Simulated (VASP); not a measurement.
Here is a VASP 6.6.1 calculation.

File POSCAR:

```
Ir
1.0
    2.7236421892      0.0000000000      0.0000000000
   -1.3618210946      2.3587433266      0.0000000000
    0.0000000000      0.0000000000      8.8595350964
Ir
4
Direct
    0.0000000000      0.0000000000      0.0000000000
    0.3333333333      0.6666666667      0.2500000000
    0.0000000000      0.0000000000      0.5000000000
    0.6666666667      0.3333333333      0.7500000000
```

The input INCAR.step1:

```
PREC = Accurate ; ENCUT = 600
ISMEAR = 0 ; SIGMA = 0.1
LREAL = F ; LASPH = T
NELM = 60 ; GGA = PE
ALGO = Normal ; EDIFF = 1E-4
LWAVE = T ; LCHARG = F
KPAR = 4
```

File INCAR.step2:

```
PREC = Accurate ; ENCUT = 600
EDIFF = 1E-6 ; ISMEAR = 0
SIGMA = 0.1 ; LREAL = F
LASPH = T ; NELM = 60
ALGO = Normal ; ISIF = 3
LWAVE = F ; LCHARG = F
METAGGA = R2SCAN ; LMIXTAU = T
IBRION = 2 ; NSW = 80
EDIFFG = -0.01 ; ISTART = 1
KPAR = 4
```

Contents of KPOINTS:

```
regular mesh
0
Gamma
  18 18 6
```

Potentials or basis: VASP PAW PBE potentials, release 64 (Ir).

The run is started by

```sh
$ cat potpaw_PBE.64/Ir/POTCAR > POTCAR
$ cp INCAR.step1 INCAR
$ mpirun -np 4 vasp_std > vasp.out
$ cp INCAR.step2 INCAR
$ mpirun -np 4 vasp_std > vasp.out
```

Task: Estimate the relaxed volume.

Result: 14.32 Å³/atom.

Task: Predict the space group after relaxing (to 0.1 Å).

Result: P6_3/mmc (No. 194).

Task: What does it give for the relaxed cell?

Result: a = 2.726 Å, b = 2.726 Å, c = 8.902 Å, α = 90.00°, β = 90.00°, γ = 120.00°.

Step by step:
| step | energy change (eV) | largest force (eV/Å) | pressure (GPa) | volume (Å³) |
| --- | --- | --- | --- | --- |
| 1 | 0.0000 | 0.0000 | 2.50 | 56.92 |
| 2 | 0.0397 | 0.0000 | -8.96 | 58.76 |
| 3 | -0.0034 | 0.0000 | -0.17 | 57.31 |
| 4 | -0.0035 | 0.0000 | 0.12 | 57.27 |
| 5 | -0.0036 | 0.0000 | 0.00 | 57.29 |

Caveat: the highest band isn't always empty, so the run may have too few bands; the PAW data sets were made with another functional, which shifts forces and pressure a little.

Run time: the r2SCAN cell relaxation behind this (4 atoms in its input) took 20 min (wall time) on 4 MPI ranks of virtual AMD Turin. The host was shared with other jobs.

Follow-up:

The output of the VASP run above holds a warning:

```
Your highest band is occupied at some k-points! Unless you are
performing a calculation for an insulator or semiconductor, without
unoccupied bands, you have included TOO FEW BANDS!! Please increase
the parameter NBANDS in file INCAR to ensure that the highest band
is unoccupied at all k-points. It is always recommended to include
a few unoccupied bands to accelerate the convergence of
molecular-dynamics runs (even for insulators or semiconductors),
since the presence of unoccupied bands improves wavefunction
prediction and helps to suppress 'band-crossings'.
```

With 22 bands the highest one wasn't always empty. A run without an empty band can't tell whether further states should be occupied, and if they should, its results are off.

The run was repeated with this line in the INCAR, and nothing else changed:

```
NBANDS = 31
```

The warning no longer appears.

|  | first run | second run |
| --- | --- | --- |
| relaxed volume per atom (Å³) | 14.32 | 14.32 |
| relaxed length of the first cell vector (Å) | 2.726 | 2.726 |
| relaxed length of the third cell vector (Å) | 8.902 | 8.902 |

Here the values hardly move, which could only be known by checking.

Both runs used VASP 6.6.1, the later one in a build with local bug fixes. The second took 36 min on one core of an Intel Xeon 6975P-C, on a shared host.
